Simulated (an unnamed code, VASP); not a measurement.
# Si3As in VASP and in the unnamed code

The input INCAR:

```
SYSTEM = Si3As
PREC = Accurate ; ENCUT = 600
EDIFF = 1E-6 ; ISMEAR = 0
SIGMA = 0.1 ; LREAL = .FALSE.
LASPH = .TRUE. ; NELM = 60
ALGO = Normal ; ISIF = 3
LWAVE = .FALSE. ; LCHARG = .FALSE.
GGA = PE ; IBRION = 2
NSW = 90 ; EDIFFG = -0.04
```

File KPOINTS:

```
Automatic mesh
0
G
  4 4 4
  0 0 0
```

File POSCAR:

```
Si3As
1.0
    0.0000000000      3.4597717600      3.4597717600
    3.4597717600      0.0000000000      3.4597717600
    3.4597717600      3.4597717600      0.0000000000
Si As
3 1
Direct
    0.2500000000      0.2500000000      0.2500000000
    0.5000000000      0.5000000000      0.5000000000
    0.7500000000      0.7500000000      0.7500000000
    0.0000000000      0.0000000000      0.0000000000
```

Input for the unnamed code:

```yaml
crystal:
  lattice:
    - [0.0, 3.45977176, 3.45977176]
    - [3.45977176, 0.0, 3.45977176]
    - [3.45977176, 3.45977176, 0.0]
  atoms:
    - { symbol: Si, position: [0.25, 0.25, 0.25] }
    - { symbol: Si, position: [0.5, 0.5, 0.5] }
    - { symbol: Si, position: [0.75, 0.75, 0.75] }
    - { symbol: As, position: [0.0, 0.0, 0.0] }
basis:
  ecutwfc: 420
kpoints:
  mp_grid: { grid: [4, 4, 4] }
hamiltonian:
  xc: pbe
scf:
  occupations: { method: gaussian, width: 0.1 }
  lower_state_search: "off"
output:
  forces: true
  stress: true
  eigenvalues: true
relax:
  adjacent_minimum: "off"
  f_tol: 0.04
  max_steps: 70
  cell: { stress_tol: 0.4 }
```

Alike in both runs: task relaxation of cell and atoms; functional PBE; k mesh 4 × 4 × 4; occupations gaussian, width 0.1 eV; no spin polarisation.

|  | VASP | unnamed code |
| --- | --- | --- |
| version | VASP 6.6.1 | unnamed code |
| potentials or method | VASP PAW PBE potentials, release 64 (Si, As) | scalar-relativistic, plane waves, PAW |
| plane-wave cutoff (eV) | 600 | 420 |
| valence electrons in the cell | 17 | 27 |

The unnamed code gave:

* gap on the k mesh at the Fermi level, each at its own relaxed structure (eV): none
* relaxed volume (Å³/atom): 15.49
* relaxed length of the cell vector where the two differ most in proportion (Å): 4.442

Problem. Estimate VASP's values.

Solution. gap on the k mesh at the Fermi level, each at its own relaxed structure (eV): none; relaxed volume (Å³/atom): 15.54; relaxed length of the cell vector where the two differ most in proportion (Å): 4.447.

A gap of «none» marks a metal or a gap that the smearing closes. VASP's potentials hold 17 valence electrons a cell and the unnamed code's 27, so a difference there can come from the potentials and not from the codes.

The k mesh is coarse, so the values compare programs but aren't converged. Noted on VASP's run: the volume moved by over 15 %; too few bands were computed for a metal, which may touch its energy and stress.

Cost of the runs:

- unnamed code: 2.4 s of wall time on 1 thread of an AMD EPYC 9R45 (Zen 5), started by `dft run input.yaml --threads 1 --pin off --max-ram 2560MiB --backend cpu --events-out ev --progress --plain --runs-dir out`.

Each run was timed once on a host shared with other jobs, which can slow it. The unnamed code's time covers its whole relaxation, of 5 steps. The unnamed code was a development build.

Follow-up:

The output of the VASP run above holds a warning:

```
Your highest band is occupied at some k-points! Unless you are
performing a calculation for an insulator or semiconductor, without
unoccupied bands, you have included TOO FEW BANDS!! Please increase
the parameter NBANDS in file INCAR to ensure that the highest band
is unoccupied at all k-points. It is always recommended to include
a few unoccupied bands to accelerate the convergence of
molecular-dynamics runs (even for insulators or semiconductors),
since the presence of unoccupied bands improves wavefunction
prediction and helps to suppress 'band-crossings'.
```

With 12 bands the highest one wasn't always empty. A run without an empty band can't tell whether further states should be occupied, and if they should, its results are off.

So the calculation was run again with this line in the INCAR, all else as before:

```
NBANDS = 18
```

The warning no longer appears.

|  | first run | second run |
| --- | --- | --- |
| energy per atom, σ → 0 (eV) | -4.7625 | -4.7677 |
| relaxed volume per atom (Å³) | 15.54 | 15.49 |
| relaxed length of the first cell vector (Å) | 4.447 | 4.441 |

With the change the energy per atom falls by 0.0052 eV. As far as this setting goes, the second run's values are the better ones. But the second run ends far from its input cell, whose plane waves it kept, so it should be relaxed again from there. The other settings and the input cell are as before, and weren't tested.

Both runs used VASP 6.6.1, the later one in a build with local bug fixes that don't change this comparison.
